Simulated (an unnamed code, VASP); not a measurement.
# Ta2O5 in two plane-wave programs, part 2 of 2

Wanted: the spread between two codes on one cell, functional and k mesh. The cell is taken from a series of runs on this material, whose earlier steps may have relaxed, scaled, displaced or heated it; both programs get it as it stands.

VASP 6.6.1 and the unnamed code.

So far: The structure; VASP: G0W0 gap, LDA.

## Step 3: unnamed code: G0W0 gap, LDA

Level of this step: the unnamed code beside VASP: G0W0 on Kohn-Sham DFT, plane waves, LDA (unnamed code).

The unnamed code runs on its PAW soft_1 files.

The same cell, functional (in two slightly different forms) and mesh now go to the unnamed code, which takes its cutoff from its data sets.

Input file input.yaml:

```yaml
crystal:
  lattice:
    - [3.7837868937, 0.0, 0.0]
    - [0.0, 3.8047750138, 0.0]
    - [-1.7916580123, 0.0, 6.5289594201]
  atoms:
    - { symbol: Ta, position: [0.6464567283, 0.0, 0.7905432933] }
    - { symbol: Ta, position: [0.3535432717, 0.0, 0.2094567067] }
    - { symbol: O, position: [0.6700713333, 0.5, 0.7996270252] }
    - { symbol: O, position: [0.3299286667, 0.5, 0.2003729748] }
    - { symbol: O, position: [0.1910457062, 0.0, 0.8728085138] }
    - { symbol: O, position: [0.8089542938, 0.0, 0.1271914862] }
    - { symbol: O, position: [0.5, 0.0, 0.5] }
kpoints:
  mp_grid: { grid: [4, 4, 2] }
hamiltonian:
  xc: lda
  pseudopotentials: { kind: paw, paw: { folder: soft_1 }, xc_functional: pbe }
scf:
  occupations: { method: fixed }
gw:
  n_empty_bands: 364
  ecut_chi: 140
  qp_bands: [v2, c2]
  qp_kpoints: band_edges
  screening: { model: contour_deformation }
```

Launch:

```sh
dft run input.yaml --threads 3 --pin off --max-ram 92160MiB --backend cuda --events-out ev --progress --plain --runs-dir out --devices 1 --max-vram 13GiB
```

Numbers of over 12 decimals in the logs are rounded to 6 here.

What it wrote:

```text
GPUs: using 1 of 1 available (devices: 1).
Engine: dft, x86_64-unknown-linux-gnu
Pseudopotentials: kind: paw
Pseudopotential: Ta, paw, valence charge 13, recommended cutoff 420 eV (normal), soft_1/Ta.paw
Pseudopotential: O, paw, valence charge 6, recommended cutoff 420 eV (normal), soft_1/O.paw
Functional definition: SPW92
  exchange = slater_x
  correlation = pw_c
device memory: the entry about to start is reckoned to put 1.3 GiB on a device that reports 63.6 GiB free (of which the cap on the GPU budget leaves the run 13.0 GiB)
GPU FFT provider: cuFFT
GPU libraries: cuBLAS 13.8.2, cuFFT 12.4.0, cuSOLVER 12.3.4
Crystal: 7 atoms, lattice volume = 93.994 Å³
Basis set: ecut = 420 eV, 1827 PW (Γ)
Bands: 35, of which v1, the nominal top of the filled ones, is band 28 counted from 1 (27 counted from 0)
Symmetry: 4 space group operations
Space group: P2/m (ITA 10), of the structure as read, at distance tolerance 4.5e-5 Å
k-points: 18 of 32
Non-local potential: Ta, projectors of the file, l = 0: 3, l = 1: 2, l = 2: 2, l = 3: 1
Non-local potential: O, projectors of the file, l = 0: 2, l = 1: 2, l = 2: 1
PAW form: soft (Blöchl's): semilocal exchange-correlation on the pseudo side does not see the compensation charge
PAW frozen core: Ta, regenerated for the run's functional, and the local potential with it (the file was generated under x = pbe(κ = 0.804, μ = 0.219515), c = pbe(β = 0.066725))
PAW frozen core: O, regenerated for the run's functional, and the local potential with it (the file was generated under x = pbe(κ = 0.804, μ = 0.219515), c = pbe(β = 0.066725))
PAW one-centre angular grid: Ta, 590 points (default); XC on 64 Gauss nodes
PAW one-centre angular grid: O, 110 points (default); XC on 64 Gauss nodes
Initial density: superposition of atomic densities (chi_scale 0.1, normalization cell, long waves kept (reshape's long-wave potential 0.01 eV rms))
Initial wavefunctions: pseudopotential atomic-orbital guess
GPU buffer pool allocated for 34992 grid points (all kernels)
GPU transforms: local potential and band sums: pruned to the plane-wave sphere, on 25×25×45
Functional: x = slater, c = lda
SCF iter   1: F=—  HF=-22151.491919 eV  |F-HF|=—  |Δ(HF+E_count)|=         —  Δρ=6.77e-2  dr2=3.84e0  ethr=3.10e-3  ⟨swp⟩=3.9  Hψ=2236  notcnv=0  defer=64
preconditioner: auto → Resta (q_TF=auto, 2.503 Å⁻¹)  ε∞=5.1  [insulator: Δε(μ)=2.777 eV  Ē_g=11.900 eV  n_scr=26 (ndim 8)  ℏωp=24.2 eV  f_vac=0.080  ε∞_Penn≈5.1]
SCF iter   2: F=—  HF=-22150.735253 eV  |F-HF|=—  |Δ(HF+E_count)|=   7.57e-1  Δρ=3.45e-2  dr2=7.91e-1  ethr=3.10e-3  ⟨swp⟩=2.0  Hψ=1149  notcnv=0  defer=58
SCF iter   3: F=—  HF=-22150.556024 eV  |F-HF|=—  |Δ(HF+E_count)|=   1.79e-1  Δρ=1.53e-2  dr2=2.60e-1  ethr=1.41e-3  ⟨swp⟩=2.1  Hψ=913  notcnv=0  defer=81
SCF iter   4: F=—  HF=-22150.487153 eV  |F-HF|=—  |Δ(HF+E_count)|=   6.89e-2  Δρ=3.99e-3  dr2=1.89e-2  ethr=4.63e-4  ⟨swp⟩=2.0  Hψ=1001  notcnv=0  defer=87
SCF iter   5: F=—  HF=-22150.488539 eV  |F-HF|=—  |Δ(HF+E_count)|=   1.39e-3  Δρ=3.37e-3  dr2=9.74e-3  ethr=3.37e-5  ⟨swp⟩=2.1  Hψ=1047  notcnv=0  defer=89
SCF iter   6: F=—  HF=-22150.487635 eV  |F-HF|=—  |Δ(HF+E_count)|=   9.04e-4  Δρ=6.33e-4  dr2=5.68e-4  ethr=1.74e-5  ⟨swp⟩=2.0  Hψ=973  notcnv=0  defer=90
SCF iter   7: F=—  HF=-22150.488057 eV  |F-HF|=—  |Δ(HF+E_count)|=   4.22e-4  Δρ=1.35e-4  dr2=2.05e-5  ethr=1.01e-6  ⟨swp⟩=2.0  Hψ=827  notcnv=0  defer=47
SCF iter   8: F=—  HF=-22150.488088 eV  |F-HF|=—  |Δ(HF+E_count)|=   3.10e-5  Δρ=8.26e-5  dr2=5.84e-6  ethr=3.66e-8  ⟨swp⟩=2.0  Hψ=939  notcnv=0  defer=28
SCF iter   9: F=—  HF=-22150.488089 eV  |F-HF|=—  |Δ(HF+E_count)|=   6.01e-7  Δρ=4.91e-5  dr2=1.87e-6  ethr=1.04e-8  ⟨swp⟩=2.0  Hψ=936  notcnv=0  defer=28
SCF iter  10: F=—  HF=-22150.488089 eV  |F-HF|=—  |Δ(HF+E_count)|=   3.69e-8  Δρ=1.60e-5  dr2=2.13e-7  ethr=3.35e-9  ⟨swp⟩=2.0  Hψ=838  notcnv=0  defer=28
SCF iter  11: F=-22150.488089 eV  HF=-22150.488089 eV  |F-HF|=3.39e-9  |Δ(HF+E_count)|=   2.17e-8  Δρ=3.46e-6  dr2=1.01e-8  ethr=1.79e-10  ⟨swp⟩=9.8  Hψ=1827  notcnv=0
SCF 1 converged in 11 iterations: F = -22150.488089 eV  dr2 = 1.01e-8
  greatest PAW one-centre occupation: 0.999 electrons in one spin orbital (limit 2), on the Ta atom at site 1 (counted from 0), in its partial waves of l = 0
device memory: the entry about to start is reckoned to put 1.8 GiB on a device that reports 62.5 GiB free (of which the cap on the GPU budget leaves the run 13.0 GiB)
NSCF: frozen V_eff on 18 k-points
the band table was solved once the SCF had ended and its energy, with any forces and stress, was formed, with the checks that follow a solve (2527 applications of the Hamiltonian). They found nothing against the state; the energy, forces and stress were not computed again (output.eigenvalues in the input reference)
device memory: the entry about to start is reckoned to put 4.5 GiB on a device that reports 56.1 GiB free (of which the cap on the GPU budget leaves the run 13.0 GiB)
NSCF: frozen V_eff on 18 k-points
G₀W₀ screening: q 1/18
[... further progress lines ...]
device memory: the entry about to start is reckoned to put 0.4 GiB on a device that reports 45.2 GiB free (of which the cap on the GPU budget leaves the run 13.0 GiB)
NSCF: frozen V_eff on 1 k-points
device memory: the entry about to start is reckoned to put 0.4 GiB on a device that reports 44.5 GiB free (of which the cap on the GPU budget leaves the run 13.0 GiB)
NSCF: frozen V_eff on 1 k-points
SCF converged after 11 iterations
Free energy (F): -22150.488089 eV
Harris-Foulkes:  -22150.488089 eV  (|F-HF|=3.39e-9)
Internal energy: -22150.488089 eV  (E = F + TS)
E sigma→0 (E₀):  -22150.488089 eV
Fermi energy:    7.059958 eV
--- Per-component energies (eV) ---
  E_band       = -546.789428
  E_kinetic    = 1614.787246
  E_local      = -4386.249508  (includes V_loc(G=0)·N_el)
  E_nonlocal   = 265.612710
  E_hartree    = 1656.455956
  E_xc         = -983.843633
  E_vxc        = -913.979160  (∫ρ·V_xc dr)
  E_paw        = -16876.732271  (= ΣΔE_a)
  E_vpaw       = -439.876662  (= ΣTr[D̂ρ^β])
  E_aug_tail   = 0.004152  (compensation charges beyond the density's cutoff)
  E_ewald      = -3441.525343
  E_core_change = 1.002601  (= ΣΔE_core)
  E_smearing   = -0.000000  (= −TS)
  E_closure    = 0.000000  (closes the sum)
  Σ components = -22150.488089   (vs F -22150.488089, Δ=0.00e0)
--- Band table (eV; the first three rows and the last of 18) ---
  k-point 0: bands = [... 24 lower, 6.0873, 6.1095, 6.3608, 6.3912, 9.4101, 9.7545, 9.8802, 11.5070, ... 3 higher]
  k-point 1: bands = [... 24 lower, 6.0704, 6.1096, 6.1427, 6.2660, 9.3673, 9.8211, 9.8570, 11.4420, ... 3 higher]
  k-point 2: bands = [... 24 lower, 5.0252, 5.5227, 5.5987, 6.3387, 11.0397, 11.4064, 11.4645, 11.7568, ... 3 higher]
  k-point 17: bands = [... 24 lower, 5.0218, 6.2511, 6.9279, 7.0600, 10.2221, 12.1094, 12.7699, 13.4700, ... 3 higher]
--- G₀W₀: contour deformation, 7 samples at zero and on the imaginary axis and 1 off it, 32 q-points, 364 empty bands' worth ---
  eigenvalues of the whole cell's RPA ε∞ on this k-mesh (on a slab, of 1 + 4πα/V) = 4.7019, 4.9057, 6.9498; static W/v taken at q = 0 is 0.183695
  gw.qp_kpoints: band_edges: 12 of 18 stored k-points solved, in 1 pass; an edge of the gap read off the rows below is read off those points alone
    valence top: of the k-points left out ik 3 came nearest to being solved in a further pass, in band 28 (counted from 1, as in the quasiparticle table): it holds the edge there only if its correction is more favourable than any solved in that band by at least 0.557 eV; those differ by 0.076 eV
    conduction bottom: of the k-points left out ik 15 came nearest to being solved in a further pass, in band 29 (counted from 1, as in the quasiparticle table): it holds the edge there only if its correction is more favourable than any solved in that band by at least 0.806 eV; those differ by 0.129 eV
    ik  band        ε_KS         Σx   Σc(E_QP)       V_xc       Z   E_QP_lin       E_QP  E_QP is
     0    27      6.3608   -25.7138     4.3691   -20.9436  0.7313     5.9568     5.9596  root
     0    28      6.3912   -27.7783     4.5191   -22.8159  0.7480     5.9447     5.9478  root
     0    29      9.4101   -13.4820    -4.5156   -19.0995  0.7971    10.5273    10.5120  root
     0    30      9.7545   -13.5232    -4.7845   -19.4556  0.7938    10.9206    10.9024  root
     1    27      6.1427   -25.1190     4.3914   -20.2982  0.7267     5.7098     5.7133  root
     1    28      6.2660   -27.8132     4.4730   -22.8905  0.7498     5.8131     5.8163  root
     1    29      9.3673   -13.3976    -4.5109   -19.0054  0.7978    10.4793    10.4642  root
     1    30      9.8211   -13.6378    -4.7745   -19.5616  0.7928    10.9888    10.9704  root
     4    27      5.3088   -26.6461     4.3973   -21.7750  0.7472     4.8315     4.8350  root
     4    28      6.6923   -26.0231     4.6489   -20.9462  0.7307     6.2611     6.2642  root
     4    29     11.6946   -14.2353    -5.1394   -20.5740  0.7662    12.9231    12.8940  root
     4    30     12.7283   -15.6421    -5.1918   -22.0664  0.7393    13.9971    13.9609  root
     5    27      5.6270   -24.9680     4.7199   -19.7522  0.7259     5.1260     5.1311  root
     5    28      6.6443   -26.0057     4.5873   -20.9943  0.7298     6.2172     6.2203  root
     5    29     11.4430   -13.6999    -5.3825   -20.2991  0.7701    12.6912    12.6597  root
     5    30     12.6152   -15.1720    -5.1411   -21.5286  0.7436    13.8658    13.8308  root
     6    27      6.1765   -27.9603     4.5515   -22.9376  0.7489     5.7017     5.7053  root
     6    28      6.2166   -25.3883     4.4538   -20.4989  0.7281     5.7775     5.7810  root
     6    29      9.6593   -13.4539    -4.7180   -19.3114  0.7947    10.8164    10.7987  root
     6    30     10.2860   -13.5135    -4.9835   -19.7056  0.7881    11.5172    11.4946  root
     7    27      6.1590   -28.0450     4.5794   -22.9890  0.7488     5.6787     5.6824  root
     7    28      6.1642   -25.3151     4.4701   -20.4065  0.7269     5.7221     5.7257  root
     7    29      9.4323   -13.3210    -4.5612   -18.9881  0.7970    10.5539    10.5382  root
     7    30     10.3720   -13.3124    -5.1355   -19.6658  0.7862    11.6138    11.5899  root
[...]
16    27      6.9405   -26.3194     4.6663   -21.2676  0.7330     6.5527     6.5551  root
    16    28      7.0212   -26.4377     4.6483   -21.4125  0.7330     6.6420     6.6443  root
    16    29     10.2233   -13.4912    -4.9822   -19.6890  0.7862    11.4620    11.4389  root
    16    30     12.1141   -15.1117    -5.4186   -21.8362  0.7523    13.4567    13.4200  root
    17    27      6.9279   -26.2689     4.6528   -21.2286  0.7332     6.5379     6.5404  root
    17    28      7.0600   -26.4871     4.6591   -21.4542  0.7329     6.6839     6.6862  root
    17    29     10.2221   -13.4798    -4.9935   -19.6903  0.7860    11.4623    11.4390  root
    17    30     12.1094   -15.1287    -5.4148   -21.8489  0.7525    13.4514    13.4148  root
```

The job ended after 24 s (1 × NVIDIA H100 80GB HBM3 (shared by up to 6 runs) with 3 threads of AMD EPYC 7R13 (Zen 3), shared host; peak memory 1.6 GiB).

Reading the cycles: dr2 is the Hartree energy of the density residual (eV), the measure of convergence; HF is the Harris–Foulkes estimate of the energy, which meets the free energy F at convergence.

## Step 4: Differences

Known differences besides the potentials themselves: the two LDA forms differ slightly; fixed occupations in the unnamed code, narrow Gaussian smearing in VASP; the cutoff is 420 eV in the unnamed code and 440 eV in VASP; VASP's log shows a relativistic correction to its local exchange, the unnamed code's none; the unnamed code integrates over frequency by contour deformation, VASP on a grid of NOMEGA points; the unnamed code's G0W0 levels solve the quasiparticle equation, VASP's are linearised. Total energies have different zeros and are not compared.

The two programs side by side:

```
                   quantity  unnamed  VASP  difference
  G0W0 gap on the mesh (eV)    3.78  3.81       -0.03
Kohn-Sham gap under it (eV)    2.31  2.28       +0.02
```

## Step 5: Summary of results

```json
{
  "difference in G0W0 gap on the mesh (G0W0 gap, LDA)": "-0.032 eV"
}
```

What this shows: The difference in G0W0 gap on the mesh is -0.032 eV (G0W0 gap, LDA). How closely two codes agree says nothing of how well the functional describes the real material.

## Going back to the frequency grid

The run discussed here is from an earlier part, so its input isn't shown above.

VASP gave no warning about it, but the frequency grid of VASP's G0W0 run is coarse. With NOMEGA = 64 and the range left to VASP, the grid reaches 224 eV, and near 10 eV its points lie 0.88 eV apart. Unless CSHIFT is set, fewer frequencies also mean a wider broadening of the response, and a wide broadening shifts the quasiparticle levels.

The cure is more frequencies, with the end of the grid's dense part (OMEGAMAX) set by hand. CSHIFT is fixed as well, or the broadening would change with every grid. After a fresh ground state and empty bands, the GW step runs with these changes:

```diff
-NOMEGA = 64
+NOMEGA = 384
+MAXMEM = 1400
+OMEGAMAX = 30
+CSHIFT = 0.2
```

MAXMEM only caps each rank's memory. The series that tests it:

| run | NOMEGA | OMEGAMAX (eV) | CSHIFT (eV) | spacing near 10 eV (eV) | gap (eV) |
| --- | --- | --- | --- | --- | --- |
| first run | 64 | default | default | 0.88 | 3.810 |
| the same again | 64 | default | default | 0.88 | 3.810 |
| test | 192 | 30 | 0.4 | 0.30 | 3.702 |
| test | 192 | 30 | 0.2 | 0.30 | 3.689 |
| rerun | 384 | 30 | 0.2 | 0.15 | 3.686 |

Doubling the grid from 192 to 384 points moves the gap by 3 meV. Halving the broadening from 0.4 to 0.2 eV moves it by 13 meV. That leaves about 0.02 eV of doubt from the frequency integration. The first run was on 8 MPI ranks of Intel Xeon 6975P-C (Granite Rapids), shared host. The new runs used another build of VASP 6.6.1, on 8 MPI ranks of AMD EPYC (Zen 3) in a virtual machine, shared host.

The quasiparticle gap on this mesh is 3.69 eV, not 3.81 eV: the first grid put it 0.12 eV (3 %) too high. The GW correction to the starting gap is +1.40 eV in place of +1.53 eV. Any other number that rests on VASP's first quasiparticle levels is still that of the coarse grid. Convergence in the bands, the response cutoff and the k mesh is a separate matter, which this test doesn't settle.

Beside the unnamed code, whose run is unchanged:

| quantity (eV) | unnamed code | VASP, first | VASP, rerun | difference, first | difference, rerun |
| --- | --- | --- | --- | --- | --- |
| G0W0 gap | 3.78 | 3.81 | 3.69 | -0.03 | +0.09 |

The two programs' G0W0 gaps were 0.03 eV apart, and now are 0.09 eV apart. The difference has changed sign.

[Lines on the potential files, build, host, timing and source positions are cut from VASP's logs without a mark.]

[Logs are printed without paths, hosts, clocks, repeated set-up lines and the standing remarks that a program may print on its own settings, such as how far it seeks lower states.]

[Hosts, paths, dates, database ids (printed as entryN), source tags and the programs' standing remarks are cut or masked in the printed files.]
